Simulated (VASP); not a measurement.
# YHfF3 (Pm-3m) in VASP: a series of runs, part 2 of 2

VASP 6.6.1. The steps go on from the part before.

### Step 3. Single point, PBE

This run uses another cell than the first one, of 17.44 Å³/atom, 1.324 times its volume.

INCAR

```
PREC     = Accurate       # precision mode
ENCUT    = 520            # plane-wave cutoff, eV
EDIFF    = 1E-6           # SCF threshold, eV
ISMEAR   = 0              # smearing method
SIGMA    = 0.1            # smearing width, eV
LREAL    = False          # projectors in reciprocal space
LASPH    = True           # aspherical terms in the spheres
NELM     = 100            # most SCF steps
ALGO     = Normal         # electronic algorithm
ISIF     = 2              # what is computed and relaxed
LWAVE    = False          # write WAVECAR
LCHARG   = True           # write CHGCAR
GGA      = PE             # functional
LELF     = True           # ELF
LVHAR    = True         
NBANDS   = 29             # bands
```

KPOINTS

```
regular mesh
0
Gamma
  4 4 4
```

POSCAR

```
YHfF3
1.0
    4.4347293659      0.0000000000      0.0000000000
    0.0000000000      4.4347293659      0.0000000000
    0.0000000000      0.0000000000      4.4347293659
Y Hf F
1 1 3
Direct
    0.5000000000      0.5000000000      0.5000000000
    0.0000000000      0.0000000000      0.0000000000
    0.5000000000      0.0000000000      0.0000000000
    0.0000000000      0.5000000000      0.0000000000
    0.0000000000      0.0000000000      0.5000000000
```

Potentials or basis: VASP PAW PBE potentials, release 64 (Y_sv, Hf_pv, F).

Command:

```
$ cat potpaw_PBE.64/Y_sv/POTCAR potpaw_PBE.64/Hf_pv/POTCAR potpaw_PBE.64/F/POTCAR > POTCAR
$ mpirun -np 1 vasp_std > vasp.out
```

OUTCAR:

```text
PREC = Accurate
   ENCUT = 520
   EDIFF = 1E-6
   ISMEAR = 0
   LREAL = False
   LASPH = True
   NELM = 100
   ISIF = 2
   GGA = PE

 ion  position               nearest neighbor table
   1  0.500  0.500  0.500-   2 3.84   2 3.84   2 3.84   2 3.84   2 3.84   2 3.84   2 3.84   2 3.84

   2  0.000  0.000  0.000-   3 2.22   4 2.22   5 2.22   5 2.22   4 2.22   3 2.22   1 3.84   1 3.84
                             1 3.84   1 3.84   1 3.84   1 3.84   1 3.84   1 3.84
   3  0.500  0.000  0.000-   2 2.22   2 2.22
   4  0.000  0.500  0.000-   2 2.22   2 2.22
   5  0.000  0.000  0.500-   2 2.22   2 2.22

  LATTYP: Found a simple cubic cell.
 ALAT       =     4.4347293659

  Lattice vectors:

 A1 = (   4.4347293659,   0.0000000000,   0.0000000000)
 A2 = (   0.0000000000,   4.4347293659,   0.0000000000)
 A3 = (   0.0000000000,   0.0000000000,   4.4347293659)

Analysis of symmetry for initial positions (statically):
=====================================================================
 Subroutine PRICEL returns:
 Original cell was already a primitive cell.

[... 162 lines left out ...]

 val. band max:        4.9093433945   @ k =   0.5000   0.2500   0.0000
 cond. band min:       4.9542498022   @ k =   0.5000   0.5000   0.2500
 fundamental gap:      0.0449064077
 Fermi energy:         4.9410384184

 k-point     1 :       0.0000    0.0000    0.0000
  band No.  band energies     occupation
      1     -39.5100      2.00000
      2     -28.2701      2.00000
      3     -28.2701      2.00000
      4     -28.2701      2.00000
      5     -21.9623      2.00000
      6     -21.7588      2.00000
[... 309 lines left out ...]
     28       6.9718      0.00000
     29       9.9816      0.00000

------------------------ aborting loop because EDIFF is reached ----------------------------------------

  FORCE on cell =-STRESS in cart. coord.  units (eV):
  Direction    XX          YY          ZZ          XY          YZ          ZX
  --------------------------------------------------------------------------------------
  -------------------------------------------------------------------------------------
  Total       -0.6820685     -0.6820685     -0.6820685     -0.0000000     -0.0000000      0.0000000
  in kB      -12.5296005    -12.5296005    -12.5296005     -0.0000000     -0.0000000      0.0000000
  external PRESSURE =     -12.5296005 kB  Pullay stress =       0.0000000 kB

 VOLUME and BASIS-vectors are now :
 -----------------------------------------------------------------------------
  energy-cutoff  :      520.00
  volume of cell :       87.22
      direct lattice vectors                 reciprocal lattice vectors
     4.434729366  0.000000000  0.000000000     0.225492903  0.000000000  0.000000000
     0.000000000  4.434729366  0.000000000     0.000000000  0.225492903  0.000000000
     0.000000000  0.000000000  4.434729366     0.000000000  0.000000000  0.225492903

 POSITION                                       TOTAL-FORCE (eV/Angst)
 -----------------------------------------------------------------------------------
      2.21736      2.21736      2.21736         0.000000      0.000000      0.000000
      0.00000      0.00000      0.00000         0.000000      0.000000      0.000000
      2.21736      0.00000      0.00000         0.000000      0.000000      0.000000
      0.00000      2.21736      0.00000         0.000000      0.000000      0.000000
      0.00000      0.00000      2.21736         0.000000      0.000000      0.000000
 -----------------------------------------------------------------------------------
    total drift:                                0.000000      0.000000     -0.000000

  FREE ENERGIE OF THE ION-ELECTRON SYSTEM (eV)
  ---------------------------------------------------
  free  energy   TOTEN  =       -30.7502067061 eV

  energy  without entropy=      -30.6980052625  energy(sigma->0) =      -30.72410598
```

stdout:

```text
POSCAR found type information on POSCAR Y HfF
 POSCAR found :  3 types and       5 ions
 scaLAPACK will be used
 LDA part: xc-table for (Slater+PW92), standard interpolation
 POSCAR, INCAR and KPOINTS ok, starting setup
 FFT: planning ... GRIDC
 FFT: planning ... GRID_SOFT
 FFT: planning ... GRID
 WAVECAR not read
 entering main loop
```

Run time: 19 s. Hardware: 1 thread of Intel Xeon 6975P-C (Granite Rapids), shared host; peak memory 0.21 GiB.

What came out:

* Free energy: -30.7502 eV
* Pressure: -1.3 GPa
* Band gap on the k mesh: zero (band 21 reaches 5.15 eV, above the bottom of band 22 at 4.23 eV)

Levels at points of the mesh, in eV from the Fermi level:
```tsv
k point	band 16	band 17	band 18	band 19	band 20	band 21	band 22	band 23	band 24	band 25
(0.00, 0.00, 0.00)	-7.81	-7.80	-7.80	-7.80	-2.87	-0.71	-0.71	-0.71	-0.46	-0.46
(0.50, 0.00, 0.00)	-8.20	-7.99	-7.85	-7.85	-0.66	-0.14	-0.10	0.27	0.57	0.57
(0.50, 0.50, 0.00)	-8.29	-8.07	-8.07	-7.41	-0.16	0.14	0.14	0.23	1.27	2.15
(0.50, 0.50, 0.50)	-9.01	-7.40	-7.40	-7.40	0.07	0.07	0.07	1.25	1.25	1.25
```

Caveat: spin-orbit coupling is left out, which moves the levels of the heavy elements.

### Step 4. Relaxation of cell and atoms, PBE

INCAR

```
SYSTEM = YHfF3
ALGO = Normal ; EDIFF = 1E-6
EDIFFG = -0.04 ; ENCUT = 600
GGA = PE ; IBRION = 2
ISIF = 3 ; ISMEAR = 0
LASPH = .True. ; LCHARG = .False.
LREAL = .False. ; LWAVE = .False.
NELM = 80 ; NSW = 90
PREC = Accurate ; SIGMA = 0.1
```

KPOINTS

```
k-points
0
Gamma
  4 4 4
  0 0 0
```

POSCAR: that of step 3 with these lines changed.

```diff
@@ -2,5 +2,5 @@
 1.0
-    4.4347293659      0.0000000000      0.0000000000
-    0.0000000000      4.4347293659      0.0000000000
-    0.0000000000      0.0000000000      4.4347293659
+    4.0382074100      0.0000000000      0.0000000000
+    0.0000000000      4.0382074100      0.0000000000
+    0.0000000000      0.0000000000      4.0382074100
 Y Hf F
```

Command:

```
$ cat potpaw_PBE.64/Y_sv/POTCAR potpaw_PBE.64/Hf_pv/POTCAR potpaw_PBE.64/F/POTCAR > POTCAR
$ mpirun -np 1 vasp_std > vasp.out
```

Wall time 44 s (1 thread of Intel Xeon 6975P-C (Granite Rapids), shared host); peak memory 0.2 GiB.

The run converged. Its results:

- Free energy: -30.7259 eV
- Relaxed volume: 17.09 Å³/atom
- Relaxed cell: a = 4.404 Å, b = 4.404 Å, c = 4.404 Å, α = 90.00°, β = 90.00°, γ = 90.00°
- Space group after relaxing (to 0.05 Å): Pm-3m (No. 221)
- Energy gained by relaxing: 311.4 meV/atom
- Ionic steps: 4
- Pressure after relaxing: 0.0 GPa

Step by step:
| step | energy change (eV) | largest force (eV/Å) | pressure (GPa) | volume (Å³) |
| --- | --- | --- | --- | --- |
| 1 | 0.0000 | 0.0000 | 32.92 | 65.85 |
| 2 | -1.3350 | 0.0000 | -6.93 | 95.16 |
| 3 | -1.5556 | 0.0000 | 0.65 | 84.66 |
| 4 | -1.5572 | 0.0000 | 0.00 | 85.43 |

Final structure:
```yaml
crystal:
  lattice:
    - [4.40424, 0.00000, 0.00000]
    - [0.00000, 4.40424, 0.00000]
    - [0.00000, 0.00000, 4.40424]
  atoms:
    - { symbol: Y, position: [0.50000, 0.50000, 0.50000] }
    - { symbol: Hf, position: [0.00000, 0.00000, 0.00000] }
    - { symbol: F, position: [0.50000, 0.00000, 0.00000] }
    - { symbol: F, position: [0.00000, 0.50000, 0.00000] }
    - { symbol: F, position: [0.00000, 0.00000, 0.50000] }
```

Levels at points of the mesh, in eV from the Fermi level:
| k point | band 16 | band 17 | band 18 | band 19 | band 20 | band 21 | band 22 | band 23 | band 24 | band 25 |
| --- | --- | --- | --- | --- | --- | --- | --- | --- | --- | --- |
| (0.00, 0.00, 0.00) | -7.95 | -7.93 | -7.93 | -7.93 | -2.88 | -0.74 | -0.74 | -0.74 | -0.50 | -0.50 |
| (0.50, 0.00, 0.00) | -8.35 | -8.14 | -7.99 | -7.99 | -0.65 | -0.16 | -0.05 | 0.25 | 0.58 | 0.58 |
| (0.50, 0.50, 0.00) | -8.44 | -8.21 | -8.21 | -7.54 | -0.15 | 0.14 | 0.14 | 0.25 | 1.29 | 2.20 |
| (0.50, 0.50, 0.50) | -9.18 | -7.52 | -7.52 | -7.52 | 0.06 | 0.06 | 0.06 | 1.29 | 1.29 | 1.29 |

Caveat: the k points lie up to 0.36 Å⁻¹ apart in the final cell; the volume moved by over 15 % at a fixed basis, so the end points are rough; the bands computed are all filled at some k points, so no gap is given; spin-orbit coupling is left out, which moves the levels of the heavy elements.

### Step 5. Summary

```csv
task,cell,cutoff (eV),gap on the mesh (eV),pressure (GPa)
single point,"a = 4.038 Å, 5 atoms",520,none,33.0
single point,"a = 4.435 Å, 5 atoms",520,none,-1.3
relaxation of cell and atoms,"relaxed from a = 4.038 Å, 5 atoms",600,-,0.0
```

Alike in all rows: level PBE; potentials or basis VASP PAW PBE potentials, release 64 (Y_sv, Hf_pv, F); no spin polarisation; k mesh 4 × 4 × 4; smearing gaussian 0.1 eV.

Caveats: some runs use coarse meshes; spin-orbit coupling is left out, which moves the levels of the heavy elements; the volume moved by over 15 % at a fixed basis, so the end points are rough (some runs); the bands computed are all filled at some k points, so no gap is given (some runs).

Total energies depend on the potentials used, so only differences within one code and one set of settings carry meaning.

The «fundamental gap» in VASP's log is the distance between the sampled levels on either side of the Fermi energy, which even a metal has on a finite mesh.

Refining the calculation:

There is a warning in the output of one of the VASP runs behind these results (YHfF3, PBE, 4×4×4 mesh):

```
Your highest band is occupied at some k-points! Unless you are
performing a calculation for an insulator or semiconductor, without
unoccupied bands, you have included TOO FEW BANDS!! Please increase
the parameter NBANDS in file INCAR to ensure that the highest band
is unoccupied at all k-points. It is always recommended to include
a few unoccupied bands to accelerate the convergence of
molecular-dynamics runs (even for insulators or semiconductors),
since the presence of unoccupied bands improves wavefunction
prediction and helps to suppress 'band-crossings'.
```

With 25 bands the highest one wasn't always empty. A run without an empty band can't tell whether further states should be occupied, and if they should, its results are off.

The run was repeated with this line in the INCAR, all else as before:

```
NBANDS = 35
```

The warning no longer appears.

|  | first run | second run |
| --- | --- | --- |
| energy per atom, σ → 0 (eV) | -6.1396 | -6.1396 |
| relaxed volume per atom (Å³) | 17.09 | 17.09 |
| relaxed length of the first cell vector (Å) | 4.404 | 4.404 |

Here the values hardly move, which could only be known by checking.

Both runs used VASP 6.6.1, the later one in a build with local bug fixes. The second took 53 s on one core of an Intel Xeon 6975P-C, on a shared host.
